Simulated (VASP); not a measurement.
# GaAs (F-43m) in VASP: a series of runs

The runs below take GaAs through G0W0 quasiparticle levels, with PBE.

Everything below comes from runs of VASP 6.6.1. Logs are shortened: lines on timing, memory, paths and dates and some standing lists are left out, and cuts for length are marked.

**1. The cell of the first run**

It takes space group F-43m (No. 216, cubic). The conventional cell has a = 5.654 Å, b = 5.654 Å, c = 5.654 Å, α = 90.00°, β = 90.00°, γ = 90.00°. Within 3.2 Å of Ga (site symmetry -43m) lie 4 As at 2.45 Å. As (site symmetry -43m) has 4 Ga at 2.45 Å within 3.2 Å.

**2. G0W0 quasiparticle levels, PBE**

Input file POSCAR:

```
GaAs
1.0
    0.0000000000      2.8270000000      2.8270000000
    2.8270000000      0.0000000000      2.8270000000
    2.8270000000      2.8270000000      0.0000000000
Ga As
1 1
Direct
    0.0000000000      0.0000000000      0.0000000000
    0.2500000000      0.2500000000      0.2500000000
```

Input file INCAR.step1:

```
SYSTEM = GaAs
PREC = Accurate
ENCUT = 500
EDIFF = 1E-8
ISMEAR = 0
SIGMA = 0.01
LREAL = .False.
LASPH = .True.
NELM = 80
ALGO = Normal
LWAVE = .True.
LCHARG = .False.
GGA = PE
```

Input file INCAR.step2:

```
SYSTEM = GaAs
PREC = Accurate
ENCUT = 500
EDIFF = 1E-8
ISMEAR = 0
SIGMA = 0.01
LREAL = .False.
LASPH = .True.
NELM = 1
ALGO = Exact
LWAVE = .True.
LCHARG = .False.
GGA = PE
NBANDS = 82
LOPTICS = .True.
ISTART = 1
```

Input file INCAR.step3:

```
SYSTEM = GaAs
PREC = Accurate
ENCUT = 500
EDIFF = 1E-8
ISMEAR = 0
SIGMA = 0.01
LREAL = .False.
LASPH = .True.
ALGO = EVGW0
LWAVE = .False.
LCHARG = .False.
GGA = PE
NELMGW = 1
NBANDS = 82
ENCUTGW = 100.0
NOMEGA = 48
PRECFOCK = Fast
ISTART = 1
NBANDSGW = 17
```

Input file KPOINTS:

```
regular mesh
0
Gamma
  2 2 2
  0 0 0
```

Potentials or basis: VASP PAW PBE potentials, release 64 (Ga_d_GW, As_GW).

Command:

```bash
$ cat potpaw_PBE.64/Ga_d_GW/POTCAR potpaw_PBE.64/As_GW/POTCAR > POTCAR
$ cp INCAR.step1 INCAR
$ mpirun -np 1 vasp_std > vasp.out
$ cp INCAR.step2 INCAR
$ mpirun -np 1 vasp_std > vasp.out
$ cp INCAR.step3 INCAR
$ mpirun -np 1 vasp_std > vasp.out
```

OUTCAR:

```text
SYSTEM = GaAs
   PREC = Accurate
   ENCUT = 500
   EDIFF = 1E-8
   ISMEAR = 0
   LREAL = .False.
   LASPH = .True.
   GGA = PE
   NELMGW = 1
   ENCUTGW = 100.0
   PRECFOCK = Fast
   ISTART = 1

 ion  position               nearest neighbor table
   1  0.000  0.000  0.000-   2 2.45   2 2.45   2 2.45   2 2.45
   2  0.250  0.250  0.250-   1 2.45   1 2.45   1 2.45   1 2.45

  LATTYP: Found a face centered cubic cell.
 ALAT       =     5.6540000000

  Lattice vectors:

 A1 = (   0.0000000000,   2.8270000000,   2.8270000000)
 A2 = (   2.8270000000,   0.0000000000,   2.8270000000)
 A3 = (   2.8270000000,   2.8270000000,   0.0000000000)

Analysis of symmetry for initial positions (statically):
[... 5 lines left out ...]
 face centered cubic supercell.

 Subroutine GETGRP returns: Found 24 space group operations
 (whereof 24 operations were pure point group operations)
 out of a pool of 48 trial point group operations.

The static configuration has the point symmetry T_d .

Analysis of symmetry for dynamics (positions and initial velocities):
[... 5 lines left out ...]
 face centered cubic supercell.

 Subroutine GETGRP returns: Found 24 space group operations
 (whereof 24 operations were pure point group operations)
 out of a pool of 48 trial point group operations.

The dynamic configuration has the point symmetry T_d .

 Subroutine INISYM returns: Found 24 space group operations
 (whereof 24 operations are pure point group operations),
 and found     1 'primitive' translations

----------------------------------------------------------------------------------------

                                     Primitive cell

  volume of cell :      45.1864

  direct lattice vectors                    reciprocal lattice vectors
     0.000000000  2.827000000  2.827000000    -0.176865936  0.176865936  0.176865936
     2.827000000  0.000000000  2.827000000     0.176865936 -0.176865936  0.176865936
     2.827000000  2.827000000  0.000000000     0.176865936  0.176865936 -0.176865936

  length of vectors
     3.997981741  3.997981741  3.997981741     0.306340787  0.306340787  0.306340787

  position of ions in fractional coordinates (direct lattice)
     0.000000000  0.000000000  0.000000000
     0.250000000  0.250000000  0.250000000

  ion indices of the primitive-cell ions
   primitive index   ion index
                 1           1
[... 25 lines left out ...]

 Found      3 irreducible k-points:

 Following reciprocal coordinates:
            Coordinates               Weight
  0.000000  0.000000  0.000000      1.000000
  0.500000  0.000000  0.000000      4.000000
  0.500000  0.500000  0.000000      3.000000
   k-points           NKPTS =      3   k-points in BZ     NKDIM =      8   number of bands    NBANDS=     82
   number of dos      NEDOS =    301   number of ions     NIONS =      2
   total plane-waves  NPLWV =  27000
   dimension x,y,z NGX =    30 NGY =   30 NGZ =   30
   dimension x,y,z NGXF=    60 NGYF=   60 NGZF=   60
   ions per type =               1   1
   NGX,Y,Z   is equivalent  to a cutoff of  12.47, 12.47, 12.47 a.u.
   NGXF,Y,Z  is equivalent  to a cutoff of  24.95, 24.95, 24.95 a.u.
 SYSTEM =  GaAs
   PREC   = accura    normal or accurate (medium, high low for compatibility)
   ISTART =      1    job   : 0-new  1-cont  2-samecut
   ICHARG =      0    charge: 1-file 2-atom 10-const
   ISPIN  =      1    spin polarized calculation?
   LNONCOLLINEAR =      F non collinear calculations
   LSORBIT =      F    spin-orbit coupling
   LASPH  =      T    aspherical Exc in radial PAW
   ENCUT  =  500.0 eV  36.75 Ry    6.06 a.u.   7.29  7.29  7.29*2*pi/ulx,y,z
   NELM   =     60;   NELMIN=  2; NELMDL=  0     # of ELM steps
   EDIFF  = 0.1E-07   stopping-criterion for ELM
   LREAL  =      F    real-space projection
   EDIFFG = 0.1E-06   stopping-criterion for IOM
   NSW    =      0    number of steps for IOM
   IBRION =     -1    ionic relax: 0-MD 1-quasi-New 2-CG
   NFREE  =      0    steps in history (QN), initial steepest desc. (CG)
   ISIF   =      0    stress and relaxation
   ISYM   =      3    0-nonsym 1-usesym 2-fastsym
   POTIM  = 0.5000    time-step for ionic-motion
   TEBEG  =    0.0;   TEEND  =   0.0 temperature during run
   PSTRESS=    0.0 pullay stress
   NELECT =      18.0000    total number of electrons
   NUPDOWN=      -1.0000    fix difference up-down
   EMIN   =  10.00;   EMAX   =-10.00  energy-range for DOS
   EFERMI =   0.00;   METHOD = LEGACY
   ISMEAR =     0;   SIGMA  =   0.01  broadening in eV -4-tet -1-fermi 0-gaus
   EFERMI_NEDOS =   21; number of points for ismear=-14 and -15
   IALGO  =     38    algorithm
   IMIX   =      4    mixing-type and parameters
     AMIX     =   0.40;   BMIX     =  1.00
     AMIX_MAG =   1.60;   BMIX_MAG =  1.00
  volume/ion in A,a.u.               =      22.59       152.47
  Fermi-wavevector in a.u.,A,eV,Ry     =   1.204564  2.276296 19.741704  1.450974
  Thomas-Fermi vector in A             =   2.340285
   LORBIT       =      0    0 simple, 1 ext, 2 COOP (PROOUT), +10 PAW based schemes
   GGA     = PE    functional components
   LHFCALC =     T    Hartree Fock is set to
   PRECFOCK=fast      Normal, Fast or Accurate (Low or Medium for compatibility)
   ENCUT4O =  -1.0   cutoff for four orbital integrals eV
   NKREDX  =     1    reduce k-point grid by
   NKREDY  =     1    reduce k-point grid by
   NKREDZ  =     1    reduce k-point grid by
   AEXX    =    1.0000 exact exchange contribution
   HFSCREEN=    0.0000 screening length (either q_TF or 0.3 A-1)
   HFSCREENC=   0.0000 screening length for correlation (either q_TF or 0.3 A-1)
   ENCUTFOCK=  -1.0 apply spherical cutoff to Coloumb kernel
   IVDW    =     0    specifies the selected vdW correction
   LEPSILON=     F    determine dielectric tensor
   LRPA    =     F    only Hartree local field effects (RPA)
   LRPAFORCE           =     F    calculate RPA forces
   ENCUTGW             = 100.0    cutoff for response function in eV
   ENCUTGWSOFT         =  80.0    soft cutoff for Coulomb kernel in GW response function in eV
   ENCUTLF             =  -1.0    cutoff for local field effects
   NELMGW              =     1    number of iterations in solving QP/BSE equation
   NELMHF              =     1    number of iterations in the inner HF iteration
   NKREDLFX            =     1    NKREDLFY  =   1   NKREDLFZ  =   1
 non-spin polarized calculation
 Gauss-broadening in eV      SIGMA  =   0.01
  energy-cutoff  :      500.00
  volume of cell :       45.19
 maximum number of plane-waves:      1162
 NGX is ok and might be reduce to    30
  NGX = 16; NGY = 16; NGZ = 16
   NGX = 15   NGY = 15   NGZ = 15
 maximum number of plane-waves:       113
 NGX is ok and might be reduce to    14

 QP shifts <psi_nk| G(iteration)W_0 |psi_nk>: iteration 1
 for sc-GW calculations column KS-energies equals QP-energies in previous step
 and V_xc(KS)=  KS-energies - (<T + V_ion + V_H > + <T+V_H+V_ion>^1  + <V_x>^1)

 k-point   1 :       0.0000    0.0000    0.0000
  band No.  KS-energies  QP-energies   sigma(KS)   V_xc(KS)     V^pw_x(r,r')   Z            occupation Imag(sigma)

      1     -10.9831     -13.6591     -25.5054     -21.7209     -35.1174       0.7071       2.0000       0.3309
      2     -10.9831     -13.6591     -25.5054     -21.7209     -35.1174       0.7071       2.0000       0.3309
      3     -10.9831     -13.6591     -25.5054     -21.7209     -35.1174       0.7071       2.0000       0.3309
      4     -10.9140     -13.5955     -25.5961     -21.8066     -35.1690       0.7076       2.0000       0.3027
      5     -10.9140     -13.5955     -25.5961     -21.8066     -35.1690       0.7076       2.0000       0.3027
      6      -8.5475      -8.8699     -11.5837     -11.1117     -17.9481       0.6831       2.0000       1.0348
[... 38 lines left out ...]
      3     -10.9356     -13.6421     -25.6243     -21.8217     -35.2430       0.7118       2.0000       0.3231
      4     -10.9356     -13.6421     -25.6243     -21.8217     -35.2430       0.7118       2.0000       0.3231
      5     -10.9016     -13.6002     -25.6221     -21.8327     -35.1994       0.7121       2.0000       0.3002
      6      -5.9534      -6.4354     -12.9469     -12.3012     -18.3976       0.7466       2.0000       0.7678
[... 9 lines left out ...]
     16      17.4167      17.4737      -9.4339      -9.5061      -3.5826       0.7895       0.0000      -0.4175
     17      17.4407      17.4336      -9.8549      -9.8461      -4.2570       0.8124       0.0000      -0.4264
```

OUTCAR.step1:

```text
SYSTEM = GaAs
   PREC = Accurate
   ENCUT = 500
   EDIFF = 1E-8
   ISMEAR = 0
   LREAL = .False.
   LASPH = .True.
[... 245 lines left out ...]
      0.00000      0.00000      0.00000        -0.000000     -0.000000     -0.000000
      1.41350      1.41350      1.41350         0.000000      0.000000      0.000000
 -----------------------------------------------------------------------------------
    total drift:                                0.000002      0.000002      0.000002

  FREE ENERGIE OF THE ION-ELECTRON SYSTEM (eV)
  ---------------------------------------------------
  free  energy   TOTEN  =        -5.8086257331 eV

  energy  without entropy=       -5.8086257331  energy(sigma->0) =       -5.80862573
```

Run time: 48 s. Hardware: 1 thread of Intel Xeon 8259CL, shared host; peak memory 0.28 GiB.

What came out:

```yaml
Band_gap_on_the_k_mesh_mean-field_level: 0.44 eV, direct
Quasiparticle_gap: 1.43 eV
Least_direct_quasiparticle_gap: 1.46 eV
```

Caveat: the k points lie up to 0.96 Å⁻¹ apart; screening cutoff and mesh are small and nothing is extrapolated, so the quasiparticle values aren't converged. A k mesh can miss the band edges.

**3. G0W0 quasiparticle levels, PBE**

POSCAR is that of step 2.

Input file INCAR.step1:

```
ALGO     = Normal         # electronic algorithm
EDIFF    = 1E-8           # SCF threshold, eV
ENCUT    = 500            # plane-wave cutoff, eV
GGA      = PE             # functional
ISMEAR   = 0              # smearing method
LASPH    = T              # aspherical terms in the spheres
LCHARG   = F              # write CHGCAR
LREAL    = F              # projectors in reciprocal space
LWAVE    = T              # write WAVECAR
NELM     = 60             # most SCF steps
PREC     = Accurate       # precision mode
SIGMA    = 0.01           # smearing width, eV
```

Input file INCAR.step2:

```
ALGO     = Exact          # electronic algorithm
EDIFF    = 1E-8           # SCF threshold, eV
ENCUT    = 500            # plane-wave cutoff, eV
GGA      = PE             # functional
ISMEAR   = 0              # smearing method
ISTART   = 1            
LASPH    = T              # aspherical terms in the spheres
LCHARG   = F              # write CHGCAR
LOPTICS  = T              # frequency-dependent dielectric function
LREAL    = F              # projectors in reciprocal space
LWAVE    = T              # write WAVECAR
NBANDS   = 227            # bands
NELM     = 1              # most SCF steps
PREC     = Accurate       # precision mode
SIGMA    = 0.01           # smearing width, eV
```

Input file INCAR.step3:

```
ALGO     = EVGW0          # electronic algorithm
EDIFF    = 1E-8           # SCF threshold, eV
ENCUT    = 500            # plane-wave cutoff, eV
ENCUTGW  = 113.3          # cutoff of the response function
GGA      = PE             # functional
ISMEAR   = 0              # smearing method
ISTART   = 1            
LASPH    = T              # aspherical terms in the spheres
LCHARG   = F              # write CHGCAR
LREAL    = F              # projectors in reciprocal space
LWAVE    = F              # write WAVECAR
NBANDS   = 227            # bands
NBANDSGW = 17           
NELMGW   = 1            
NOMEGA   = 48             # frequency points
PREC     = Accurate       # precision mode
PRECFOCK = Fast         
SIGMA    = 0.01           # smearing width, eV
```

Input file KPOINTS:

```
k-points
0
Gamma
  2 2 2
```

Potentials or basis: VASP PAW PBE potentials, release 64 (Ga_d_GW, As_GW).

Command:

```bash
$ cat potpaw_PBE.64/Ga_d_GW/POTCAR potpaw_PBE.64/As_GW/POTCAR > POTCAR
$ cp INCAR.step1 INCAR
$ mpirun -np 1 vasp_std > vasp.out
$ cp INCAR.step2 INCAR
$ mpirun -np 1 vasp_std > vasp.out
$ cp INCAR.step3 INCAR
$ mpirun -np 1 vasp_std > vasp.out
```

OUTCAR:

```text
EDIFF = 1E-8
   ENCUT = 500
   ENCUTGW = 113.3
   GGA = PE
   ISMEAR = 0
   ISTART = 1
   LASPH = T
   LREAL = F
   NELMGW = 1
   PREC = Accurate
   PRECFOCK = Fast

 ion  position               nearest neighbor table
   1  0.000  0.000  0.000-   2 2.45   2 2.45   2 2.45   2 2.45
   2  0.250  0.250  0.250-   1 2.45   1 2.45   1 2.45   1 2.45

  LATTYP: Found a face centered cubic cell.
 ALAT       =     5.6540000000

  Lattice vectors:

[... 149 lines left out ...]
   ENCUTGWSOFT         =  90.6    soft cutoff for Coulomb kernel in GW response function in eV
   ENCUTLF             =  -1.0    cutoff for local field effects
   NELMGW              =     1    number of iterations in solving QP/BSE equation
   NELMHF              =     1    number of iterations in the inner HF iteration
   NKREDLFX            =     1    NKREDLFY  =   1   NKREDLFZ  =   1
 non-spin polarized calculation
 Gauss-broadening in eV      SIGMA  =   0.01
  energy-cutoff  :      500.00
  volume of cell :       45.19
 maximum number of plane-waves:      1162
 NGX is ok and might be reduce to    30
  NGX = 16; NGY = 16; NGZ = 16
   NGX = 15   NGY = 15   NGZ = 15
 maximum number of plane-waves:       137
 NGX is ok and might be reduce to    14

 QP shifts <psi_nk| G(iteration)W_0 |psi_nk>: iteration 1
 for sc-GW calculations column KS-energies equals QP-energies in previous step
 and V_xc(KS)=  KS-energies - (<T + V_ion + V_H > + <T+V_H+V_ion>^1  + <V_x>^1)

 k-point   1 :       0.0000    0.0000    0.0000
  band No.  KS-energies  QP-energies   sigma(KS)   V_xc(KS)     V^pw_x(r,r')   Z            occupation Imag(sigma)

      1     -10.9831     -13.5111     -25.2971     -21.7209     -35.1174       0.7069       2.0000       0.3448
      2     -10.9831     -13.5111     -25.2971     -21.7209     -35.1174       0.7069       2.0000       0.3448
      3     -10.9831     -13.5111     -25.2971     -21.7209     -35.1174       0.7069       2.0000       0.3448
      4     -10.9140     -13.4487     -25.3901     -21.8066     -35.1690       0.7073       2.0000       0.3167
      5     -10.9140     -13.4487     -25.3901     -21.8066     -35.1690       0.7073       2.0000       0.3167
      6      -8.5475      -8.9817     -11.7478     -11.1117     -17.9481       0.6827       2.0000       1.0244
[... 38 lines left out ...]
      3     -10.9356     -13.4907     -25.4147     -21.8217     -35.2430       0.7111       2.0000       0.3367
      4     -10.9356     -13.4907     -25.4147     -21.8217     -35.2430       0.7111       2.0000       0.3367
      5     -10.9016     -13.4531     -25.4156     -21.8327     -35.1994       0.7121       2.0000       0.3142
      6      -5.9534      -6.5605     -13.1134     -12.3012     -18.3976       0.7476       2.0000       0.7623
[... 9 lines left out ...]
     16      17.4167      17.2799      -9.6799      -9.5061      -3.5826       0.7871       0.0000      -0.3828
     17      17.4407      17.2368     -10.0978      -9.8461      -4.2570       0.8101       0.0000      -0.3857
```

OUTCAR.step2:

```text
EDIFF = 1E-8
   ENCUT = 500
   GGA = PE
   ISMEAR = 0
[... 604 lines left out ...]
  --------------------------------------------------------------------------------------------------------------
     0.00000  1504.43519  1504.43519  1504.43519    -0.00000    -0.00000    -0.00000
     2.04536   -88.67657   -88.67657   -88.67657     0.00000     0.00000     0.00000
     4.09073   -14.17677   -14.17677   -14.17677     0.00000     0.00000     0.00000
     6.13609   -35.11743   -35.11743   -35.11743    -0.00000    -0.00000     0.00000
     8.18146   -10.94321   -10.94321   -10.94321     0.00000    -0.00000     0.00000
    10.22682    -8.45857    -8.45857    -8.45857     0.00000     0.00000     0.00000
[... 92 lines left out ...]
   200.44574     0.97384     0.97384     0.97384     0.00000    -0.00000     0.00000
   202.49111     0.97441     0.97441     0.97441     0.00000    -0.00000     0.00000
```

Run time: 40 s. Hardware: 1 thread of Intel Xeon Platinum 8259CL at 2.50GHz (Skylake/Cascade Lake), shared host; peak memory 0.28 GiB.

Results:

| Property | Result |
| --- | --- |
| Band gap on the k mesh, mean-field level | 0.44 eV, direct |
| Quasiparticle gap | 1.43 eV |
| Least direct quasiparticle gap | 1.43 eV |

Caveat: the k points lie up to 0.96 Å⁻¹ apart; screening cutoff and mesh are small and nothing is extrapolated, so the quasiparticle values aren't converged. A k mesh can miss the band edges.

(Part 1 of 2 ends here.)

Follow-up:

There is a warning in the output of some of the VASP runs behind these results:

```
Automatic setting of frequency mesh for GW failed. Frequency mesh
properly not suitable for determining QP energies. Consider
increasing number of kpoints.
```

The frequency grid is too coarse. The warning speaks of k-points, but it appears when OMEGAMAX/NOMEGA is more than about half the Kohn–Sham gap, and a denser frequency grid ends it on the same k mesh.

The runs in the next table were repeated with the change shown and all else as before, and then once more to test whether that is enough. The warning no longer appears. No other runs are compared here.

| run | change | quantity | first run | second run | third run |
| --- | --- | --- | --- | --- | --- |
| GaAs, PBE, 2×2×2 mesh, NBANDS 227, ENCUTGW 113.3 | NOMEGA 48 → 160, OMEGAMAX default → 30, then NOMEGA 256 | quasiparticle gap (eV) | 1.43 | 1.41 | 1.48 |
| GaAs, PBE, 2×2×2 mesh, NBANDS 82, ENCUTGW 100 | NOMEGA 48 → 160, OMEGAMAX default → 30, then NOMEGA 256 | quasiparticle gap (eV) | 1.43 | 1.42 | 1.41 |

The first change moves the values by up to 0.02 eV, and the next by up to 0.07 eV, which is a guide to the uncertainty that this setting still leaves. The k mesh, the bands and the response cutoff are unchanged, so this says nothing about their convergence.

All runs used VASP 6.6.1, the later ones in a build with local bug fixes that don't change this comparison. The second runs took 24 s to 30 s each on one core of an Intel Xeon, on a shared host.
